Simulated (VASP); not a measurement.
# InSb: GW quasiparticle gap, part 3 of 4

Aim: the quasiparticle gap of InSb, and what it costs to get it. The cell is of the zinc-blende type, one of the forms listed for this formula. The start is a cell from a database of measured crystal structures.

VASP 6.6.1, plane waves and PAW; the level of theory is named at each step.

Still holding for the runs below: The k-mesh is coarse for exact exchange; levels may shift by about 0.1 eV on a finer one.

So far, gap on the k-mesh (eV): step 4 (a start with a gap) 0.542.

## 6. evGW0

This step: evGW0 on HSE06; plane waves and PAW (In_d_GW, Sb_d_GW) (VASP 6.6.1).

The lowest NBANDSGW levels in G are updated for four passes while W stays fixed, so the result depends less on the starting levels.

File INCAR:

```
SYSTEM = InSb
PREC = Accurate
ENCUT = 300
ISMEAR = 0
SIGMA = 0.01
LREAL = .FALSE.
LHFCALC = .TRUE.
AEXX = 0.25
GGA = PE
HFSCREEN = 0.2
LASPH = .TRUE.
NBANDS = 440
PRECFOCK = Fast
ALGO = EVGW0
NELMGW = 4
ENCUTGW = 200
NOMEGA = 48
NBANDSGW = 24
LWAVE = .FALSE.
LCHARG = .FALSE.
```

File POSCAR:

```
InSb
1.0
    0.0000000000      3.2391000000      3.2391000000
    3.2391000000      0.0000000000      3.2391000000
    3.2391000000      3.2391000000      0.0000000000
In Sb
1 1
Direct
    0.0000000000      0.0000000000      0.0000000000
    0.2500000000      0.2500000000      0.2500000000
```

File KPOINTS:

```
Automatic mesh
0
Gamma
4 4 4
0 0 0
```

The projector-augmented-wave data sets are In_d_GW and Sb_d_GW (PBE family, release 64).

The WAVECAR or CHGCAR of an earlier step is read.

Launch:

```bash
$ mpirun -np 8 vasp_std
```

Log:

```text
[banner, memory and clock lines left out]
running    8 mpi-ranks, on    1 nodes
 distrk:  each k-point on    8 cores,    1 groups
 distr:  one band on    1 cores,    8 groups

 POSCAR found type information on POSCAR InSb
 POSCAR found :  2 types and       2 ions
 [... a notice as in an earlier step ...]

|                                                                             |
|           W    W    AA    RRRRR   N    N  II  N    N   GGGG   !!!           |
|           W    W   A  A   R    R  NN   N  II  NN   N  G    G  !!!           |
|           W    W  A    A  R    R  N N  N  II  N N  N  G       !!!           |
|           W WW W  AAAAAA  RRRRR   N  N N  II  N  N N  G  GGG   !            |
|           WW  WW  A    A  R   R   N   NN  II  N   NN  G    G                |
|           W    W  A    A  R    R  N    N  II  N    N   GGGG   !!!           |
|                                                                             |
|     The default for ENCUTGWSOFT is different in this version of VASP.       |
|     please manually set ENCUTGWSOFT =200 in the INCAR file.                 |
|                                                                             |

 LDA part: xc-table for (Slater+PW92), standard interpolation
 found WAVECAR, reading the header
 POSCAR, INCAR and KPOINTS ok, starting setup
 FFT: planning ... GRIDC
 FFT: planning ... GRID_SOFT
 FFT: planning ... GRID
 reading WAVECAR
 the WAVECAR file was read successfully
 initial charge from wavefunction
 available memory per node:     90.64 GB, setting MAXMEM to     92815

 The Fermi energy was updated, please check that it is located mid-gap
 values below the HOMO (VB) or above the LUMO (CB) will cause erroneous energies
 E-fermi :   3.3617

 calculate exact exchange contribution
 the WAVEDER file was read successfully
|                                                                             |
|           W    W    AA    RRRRR   N    N  II  N    N   GGGG   !!!           |
|           W    W   A  A   R    R  NN   N  II  NN   N  G    G  !!!           |
|           W    W  A    A  R    R  N N  N  II  N N  N  G       !!!           |
|           W WW W  AAAAAA  RRRRR   N  N N  II  N  N N  G  GGG   !            |
|           WW  WW  A    A  R   R   N   NN  II  N   NN  G    G                |
|           W    W  A    A  R    R  N    N  II  N    N   GGGG   !!!           |
|                                                                             |
|     Automatic setting of frequency mesh for GW failed. Frequency mesh       |
|     properly not suitable for determining QP energies. Consider             |
|     increasing number of kpoints.                                           |
|                                                                             |

energies w=
    0.000    0.000    0.464    0.000    0.926    0.000    1.385    0.000
    1.837    0.000    2.284    0.000    2.723    0.000    3.154    0.000
    3.576    0.000    3.991    0.000    4.398    0.000    4.799    0.000
    5.194    0.000    5.585    0.000    5.972    0.000    6.358    0.000
    6.743    0.000    7.129    0.000    7.518    0.000    7.913    0.000
    8.314    0.000    8.725    0.000    9.148    0.000    9.585    0.000
   10.041    0.000   10.518    0.000   11.022    0.000   11.557    0.000
   12.128    0.000   12.746    0.000   13.417    0.000   14.154    0.000
   14.969    0.000   15.881    0.000   16.913    0.000   18.095    0.000
   19.467    0.000   21.086    0.000   23.029    0.000   25.410    0.000
   28.401    0.000   32.271    0.000   37.477    0.000   44.845    0.000
   56.051    0.000   75.091    0.000  114.396    0.000  242.142    0.000
 responsefunction array rank=     448
 LDA part: xc-table for (Slater+PW92), standard interpolation

 min. memory requirement per mpi rank    323.4 MB, per node   2587.3 MB

 allocating   6 responsefunctions rank=   448
 shmem allocating  48 responsefunctions rank=   448
 response function shared by NCSHMEM nodes    1
 Doing            6  frequencies on each core in blocks of           48
NQ=   1    0.0000    0.0000    0.0000,
|.........|.........|.........|.........|.........|.........|.........|.........
 performed        932000 updates of chi_q(r,r)
[... 23 lines left out ...]
 performed      10367000 updates of chi_q(r,r)
 total number of BLAS operations      15632.87 Gflops
NQ=   8   -0.2500    0.5000    0.2500,
|.........|.........|.........|.........|.........|.........|.........|.........
 performed      11848000 updates of chi_q(r,r)
 total number of BLAS operations      17969.28 Gflops
 resolving degeneracies of screened two electron integrals

 calculate QP shifts <psi_nk| G(iteration)W_0 |psi_nk>: iteration 1
 allocating   6 responsefunctions rank=   448
 shmem allocating  48 responsefunctions rank=   448
 response function shared by NCSHMEM nodes    1
 Doing            6  frequencies on each core in blocks of           48
NQ=   1    0.0000    0.0000    0.0000,
|.........|.........|.........|.........|.........|.........|.........|.........
 performed        932000 updates of chi_q(r,r)
 total number of BLAS operations       1259.95 Gflops
NQ=   2    0.2500    0.0000    0.0000,
|.........|.........|.........|.........|.........|.........|.........|.........
 performed       2455000 updates of chi_q(r,r)
 total number of BLAS operations       3598.47 Gflops
NQ=   3    0.5000    0.0000    0.0000,
|.........|.........|.........|.........|.........|.........|.........|.........
 performed       3809000 updates of chi_q(r,r)
 total number of BLAS operations       5639.88 Gflops
NQ=   4    0.2500    0.2500    0.0000,
|.........|.........|.........|.........|.........|.........|.........|.........
 performed       5332000 updates of chi_q(r,r)
 total number of BLAS operations       7904.25 Gflops
NQ=   5    0.5000    0.2500    0.0000,
|.........|.........|.........|.........|.........|.........|.........|.........
 performed       7320000 updates of chi_q(r,r)
 total number of BLAS operations      10941.95 Gflops
NQ=   6   -0.2500    0.2500    0.0000,
|.........|.........|.........|.........|.........|.........|.........|.........
 performed       9139000 updates of chi_q(r,r)
 total number of BLAS operations      13696.15 Gflops
NQ=   7    0.5000    0.5000    0.0000,
|.........|.........|.........|.........|.........|.........|.........|.........
 performed      10367000 updates of chi_q(r,r)
 total number of BLAS operations      15632.87 Gflops
NQ=   8   -0.2500    0.5000    0.2500,
|.........|.........|.........|.........|.........|.........|.........|.........
 performed      11848000 updates of chi_q(r,r)
 total number of BLAS operations      17969.28 Gflops
 resolving degeneracies of screened two electron integrals

 calculate QP shifts <psi_nk| G(iteration)W_0 |psi_nk>: iteration 2
 allocating   6 responsefunctions rank=   448
 shmem allocating  48 responsefunctions rank=   448
 response function shared by NCSHMEM nodes    1
 Doing            6  frequencies on each core in blocks of           48
NQ=   1    0.0000    0.0000    0.0000,
|.........|.........|.........|.........|.........|.........|.........|.........
 performed        932000 updates of chi_q(r,r)
 total number of BLAS operations       1259.95 Gflops
NQ=   2    0.2500    0.0000    0.0000,
|.........|.........|.........|.........|.........|.........|.........|.........
 performed       2455000 updates of chi_q(r,r)
 total number of BLAS operations       3598.47 Gflops
NQ=   3    0.5000    0.0000    0.0000,
|.........|.........|.........|.........|.........|.........|.........|.........
 performed       3809000 updates of chi_q(r,r)
 total number of BLAS operations       5639.88 Gflops
NQ=   4    0.2500    0.2500    0.0000,
|.........|.........|.........|.........|.........|.........|.........|.........
 performed       5332000 updates of chi_q(r,r)
 total number of BLAS operations       7904.25 Gflops
NQ=   5    0.5000    0.2500    0.0000,
|.........|.........|.........|.........|.........|.........|.........|.........
 performed       7320000 updates of chi_q(r,r)
 total number of BLAS operations      10941.95 Gflops
NQ=   6   -0.2500    0.2500    0.0000,
|.........|.........|.........|.........|.........|.........|.........|.........
 performed       9139000 updates of chi_q(r,r)
 total number of BLAS operations      13696.15 Gflops
NQ=   7    0.5000    0.5000    0.0000,
|.........|.........|.........|.........|.........|.........|.........|.........
 performed      10367000 updates of chi_q(r,r)
 total number of BLAS operations      15632.87 Gflops
NQ=   8   -0.2500    0.5000    0.2500,
|.........|.........|.........|.........|.........|.........|.........|.........
 performed      11848000 updates of chi_q(r,r)
 total number of BLAS operations      17969.28 Gflops
 resolving degeneracies of screened two electron integrals

 calculate QP shifts <psi_nk| G(iteration)W_0 |psi_nk>: iteration 3
 allocating   6 responsefunctions rank=   448
 shmem allocating  48 responsefunctions rank=   448
 response function shared by NCSHMEM nodes    1
 Doing            6  frequencies on each core in blocks of           48
NQ=   1    0.0000    0.0000    0.0000,
|.........|.........|.........|.........|.........|.........|.........|.........
 performed        932000 updates of chi_q(r,r)
 total number of BLAS operations       1259.95 Gflops
NQ=   2    0.2500    0.0000    0.0000,
|.........|.........|.........|.........|.........|.........|.........|.........
 performed       2455000 updates of chi_q(r,r)
 total number of BLAS operations       3598.47 Gflops
NQ=   3    0.5000    0.0000    0.0000,
|.........|.........|.........|.........|.........|.........|.........|.........
 performed       3809000 updates of chi_q(r,r)
 total number of BLAS operations       5639.88 Gflops
NQ=   4    0.2500    0.2500    0.0000,
|.........|.........|.........|.........|.........|.........|.........|.........
 performed       5332000 updates of chi_q(r,r)
 total number of BLAS operations       7904.25 Gflops
NQ=   5    0.5000    0.2500    0.0000,
|.........|.........|.........|.........|.........|.........|.........|.........
 performed       7320000 updates of chi_q(r,r)
 total number of BLAS operations      10941.95 Gflops
NQ=   6   -0.2500    0.2500    0.0000,
|.........|.........|.........|.........|.........|.........|.........|.........
 performed       9139000 updates of chi_q(r,r)
 total number of BLAS operations      13696.15 Gflops
NQ=   7    0.5000    0.5000    0.0000,
|.........|.........|.........|.........|.........|.........|.........|.........
 performed      10367000 updates of chi_q(r,r)
 total number of BLAS operations      15632.87 Gflops
NQ=   8   -0.2500    0.5000    0.2500,
|.........|.........|.........|.........|.........|.........|.........|.........
 performed      11848000 updates of chi_q(r,r)
 total number of BLAS operations      17969.28 Gflops
 resolving degeneracies of screened two electron integrals

 calculate QP shifts <psi_nk| G(iteration)W_0 |psi_nk>: iteration 4
 entering main loop
```

Run time: 34 min. Hardware: 8 MPI ranks of AMD EPYC 7R43, shared host; peak memory 4 GiB.

From OUTCAR (step 6):

```text
   NELECT =      28.0000    total number of electrons

 E-fermi :   3.3617

 QP shifts <psi_nk| G(iteration)W_0 |psi_nk>: iteration 1
 for sc-GW calculations column KS-energies equals QP-energies in previous step
 and V_xc(KS)=  KS-energies - (<T + V_ion + V_H > + <T+V_H+V_ion>^1  + <V_x>^1)
 k-point   1 :       0.0000    0.0000    0.0000
  band No.  KS-energies  QP-energies   sigma(KS)   V_xc(KS)     V^pw_x(r,r')   Z            occupation Imag(sigma)
    ...
     11      -8.6794      -8.4366     -12.0879     -12.4450     -16.9469       0.6803       2.0000       0.8436
     12       3.0904       2.7616     -12.1635     -11.7434     -12.7710       0.7828       2.0000       0.0586
     13       3.0904       2.7616     -12.1635     -11.7434     -12.7710       0.7828       2.0000       0.0586
     14       3.0904       2.7616     -12.1635     -11.7434     -12.7710       0.7828       2.0000       0.0586
     15       3.6329       3.4095     -11.4133     -11.1311      -7.3607       0.7919       0.0000      -0.0966
     16       6.7118       6.4610      -9.4117      -9.0910      -5.3562       0.7820       0.0000      -0.1699
     17       6.7118       6.4610      -9.4117      -9.0910      -5.3562       0.7820       0.0000      -0.1699
     18       6.7118       6.4610      -9.4117      -9.0910      -5.3562       0.7820       0.0000      -0.1699
    ...

 k-point   2 :       0.2500    0.0000    0.0000
  band No.  KS-energies  QP-energies   sigma(KS)   V_xc(KS)     V^pw_x(r,r')   Z            occupation Imag(sigma)
    ...
     11      -8.0792      -7.8709     -12.2903     -12.5894     -16.9108       0.6963       2.0000       0.8088
     12      -0.7269      -0.9631     -11.6355     -11.3236     -13.1380       0.7571       2.0000       0.1816
     13       2.4513       2.1282     -11.8460     -11.4303     -12.6003       0.7773       2.0000       0.0677
     14       2.4513       2.1282     -11.8460     -11.4303     -12.6003       0.7773       2.0000       0.0677
     15       4.6063       4.3604     -10.2204      -9.9091      -6.3038       0.7900       0.0000      -0.1281
     16       7.4993       7.2299      -9.4786      -9.1322      -5.2325       0.7777       0.0000      -0.1917
     17       7.4993       7.2299      -9.4786      -9.1322      -5.2325       0.7777       0.0000      -0.1917
     18       8.6285       8.2733      -9.8152      -9.3566      -5.2118       0.7747       0.0000      -0.2342
    ...

 QP shifts <psi_nk| G(iteration)W_0 |psi_nk>: iteration 2
 k-point   1 :       0.0000    0.0000    0.0000
  band No. old QP-enery  QP-energies   sigma(KS)   T+V_ion+V_H  V^pw_x(r,r')   Z            occupation Imag(sigma)
    ...
     11      -8.4366      -8.4177     -12.1747       3.7655     -16.9469       0.6864       2.0000       0.7885
     12       2.7616       2.7005     -12.1504      14.8339     -12.7710       0.7820       2.0000       0.0589
     13       2.7616       2.7005     -12.1504      14.8339     -12.7710       0.7820       2.0000       0.0589
     14       2.7616       2.7005     -12.1504      14.8339     -12.7710       0.7820       2.0000       0.0589
     15       3.4095       3.3623     -11.4142      14.7640      -7.3607       0.7913       0.0000      -0.0976
     16       6.4610       6.4033      -9.4157      15.8028      -5.3562       0.7814       0.0000      -0.1708
     17       6.4610       6.4033      -9.4157      15.8028      -5.3562       0.7814       0.0000      -0.1708
     18       6.4610       6.4033      -9.4157      15.8028      -5.3562       0.7814       0.0000      -0.1708
    ...

 QP shifts <psi_nk| G(iteration)W_0 |psi_nk>: iteration 3
 k-point   1 :       0.0000    0.0000    0.0000
  band No. old QP-enery  QP-energies   sigma(KS)   T+V_ion+V_H  V^pw_x(r,r')   Z            occupation Imag(sigma)
    ...
     11      -8.4177      -8.4208     -12.1878       3.7655     -16.9469       0.6884       2.0000       0.7804
     12       2.7005       2.6881     -12.1492      14.8339     -12.7710       0.7820       2.0000       0.0588
     13       2.7005       2.6881     -12.1492      14.8339     -12.7710       0.7820       2.0000       0.0588
     14       2.7005       2.6881     -12.1492      14.8339     -12.7710       0.7820       2.0000       0.0588
     15       3.3623       3.3520     -11.4148      14.7640      -7.3607       0.7914       0.0000      -0.0978
     16       6.4033       6.3908      -9.4154      15.8028      -5.3562       0.7815       0.0000      -0.1709
     17       6.4033       6.3908      -9.4154      15.8028      -5.3562       0.7815       0.0000      -0.1709
     18       6.4033       6.3908      -9.4154      15.8028      -5.3562       0.7815       0.0000      -0.1709
    ...

 QP shifts <psi_nk| G(iteration)W_0 |psi_nk>: iteration 4
 k-point   1 :       0.0000    0.0000    0.0000
  band No. old QP-enery  QP-energies   sigma(KS)   T+V_ion+V_H  V^pw_x(r,r')   Z            occupation Imag(sigma)
    ...
     11      -8.4208      -8.4230     -12.1895       3.7655     -16.9469       0.6884       2.0000       0.7793
     12       2.6881       2.6855     -12.1491      14.8339     -12.7710       0.7820       2.0000       0.0588
     13       2.6881       2.6855     -12.1491      14.8339     -12.7710       0.7820       2.0000       0.0588
     14       2.6881       2.6855     -12.1491      14.8339     -12.7710       0.7820       2.0000       0.0588
     15       3.3520       3.3497     -11.4149      14.7640      -7.3607       0.7914       0.0000      -0.0978
     16       6.3908       6.3882      -9.4153      15.8028      -5.3562       0.7815       0.0000      -0.1709
     17       6.3908       6.3882      -9.4153      15.8028      -5.3562       0.7815       0.0000      -0.1709
     18       6.3908       6.3882      -9.4153      15.8028      -5.3562       0.7815       0.0000      -0.1709
    ...

[... 8 parts as in an earlier step ...]

[... 29 further parts left out ...]
```

This step gave:

- quasiparticle gap on the mesh: 0.6642 eV
- smallest direct quasiparticle gap on the mesh: 0.6642 eV
- gap of the starting orbitals on the mesh: 0.5425 eV

QP gap by iteration, by row:

```tsv
iteration	gap (eV)	direct gap (eV)
1	0.6479	0.6479
2	0.6618	0.6618
3	0.6639	0.6639
4	0.6642	0.6642
```

GW takes the gap from 0.542 to 0.664 eV. Spin-orbit coupling is left out. The value holds for 440 bands, ENCUTGW = 200 eV and this mesh, and isn't shown to be converged in them. VASP warns that the automatic setting of its frequency mesh failed and advises more k points, so the value is in doubt.

## Correction: the frequency grid was too coarse

Before these numbers are used, one warning in the log of the run of step 6 needs an answer:

```text
 -----------------------------------------------------------------------------
|                                                                             |
|           W    W    AA    RRRRR   N    N  II  N    N   GGGG   !!!           |
|           W    W   A  A   R    R  NN   N  II  NN   N  G    G  !!!           |
|           W    W  A    A  R    R  N N  N  II  N N  N  G       !!!           |
|           W WW W  AAAAAA  RRRRR   N  N N  II  N  N N  G  GGG   !            |
|           WW  WW  A    A  R   R   N   NN  II  N   NN  G    G                |
|           W    W  A    A  R    R  N    N  II  N    N   GGGG   !!!           |
|                                                                             |
|     Automatic setting of frequency mesh for GW failed. Frequency mesh       |
|     properly not suitable for determining QP energies. Consider             |
|     increasing number of kpoints.                                           |
|                                                                             |
 -----------------------------------------------------------------------------
```

The input set NOMEGA = 48 and nothing else about the grid, which reaches 242 eV with a spacing of 0.46 eV near 10 eV. Its first step, 0.46 eV, is too large beside a starting gap of 0.54 eV. The warning suggests more k points, but the grid itself can be refined on the same mesh. Unless CSHIFT is set, fewer frequencies also mean a wider broadening of the response, and a wide broadening shifts the quasiparticle levels.

The cure is more frequencies, with the end of the grid's dense part (OMEGAMAX) set by hand. CSHIFT is fixed as well, or the broadening would change with every grid. After a fresh ground state and empty bands, the GW step runs with these changes:

```diff
-NOMEGA = 48
+NOMEGA = 384
+MAXMEM = 1400
+OMEGAMAX = 30
+CSHIFT = 0.2
```

MAXMEM only caps each rank's memory. Started by `mpirun -np 22 vasp_std`, it gives these band edges in OUTCAR:

```text
 k-point   1 :       0.0000    0.0000    0.0000
  band No. old QP-enery  QP-energies   sigma(KS)   T+V_ion+V_H  V^pw_x(r,r')   Z            occupation Imag(sigma)
    ...
     14       2.7304       2.7263     -12.1088      14.8339     -12.7710       0.7647       2.0000       0.0137
     15       3.3292       3.3254     -11.4397      14.7640      -7.3607       0.7719       0.0000      -0.0615
```

One finer run alone wouldn't show convergence, so it is part of a series:

| run | NOMEGA | OMEGAMAX (eV) | CSHIFT (eV) | spacing near 10 eV (eV) | grid warning | gap (eV) | wall time |
| --- | --- | --- | --- | --- | --- | --- | --- |
| first run | 48 | default | default | 0.46 | yes | 0.664 | 34 min |
| the same again | 48 | default | default | 0.46 | yes | 0.664 | 6.8 min |
| test | 192 | 30 | 0.4 | 0.20 | no | 0.629 | 10 min |
| test | 192 | 30 | 0.2 | 0.20 | no | 0.601 | 12 min |
| rerun | 384 | 30 | 0.2 | 0.15 | no | 0.599 | 14 min |

Doubling the grid from 192 to 384 points moves the gap by 2 meV, and the warning is gone. Halving the broadening from 0.4 to 0.2 eV moves it by 28 meV. The rerun is thus converged in the frequency integration to about 0.03 eV. The first run was on 8 MPI ranks of AMD EPYC 7R43 (Zen 3), shared host. The new runs used another build of VASP 6.6.1, on 22 MPI ranks of AMD EPYC (Zen 5) in a virtual machine, shared host.

The quasiparticle gap on this mesh is 0.60 eV, not 0.66 eV: the first grid put it 0.07 eV (11 %) too high. The GW correction to the starting gap is +0.06 eV in place of +0.12 eV. Anything else that rests on VASP's first quasiparticle levels still carries the first grid's error. Convergence in the bands, the response cutoff and the k mesh is a separate matter, which this test doesn't settle.

(Continued in part 4 of 4.)

[Lines on the potential files, build, host, timing and source positions are cut from VASP's logs without a mark.]

[Logs are printed without paths, hosts, clocks, repeated set-up lines and the standing remarks that a program may print on its own settings, such as how far it seeks lower states.]

[Hosts, paths, dates, database ids (printed as entryN), source tags and the programs' standing remarks are cut or masked in the printed files.]

[Pressures printed for these runs are not shown converged in the cutoff: they can be off by several GPa and have the wrong sign.]

[In band tables of VASP the shares of atoms and orbitals are scaled to a sum of 1 inside the atoms' spheres.]
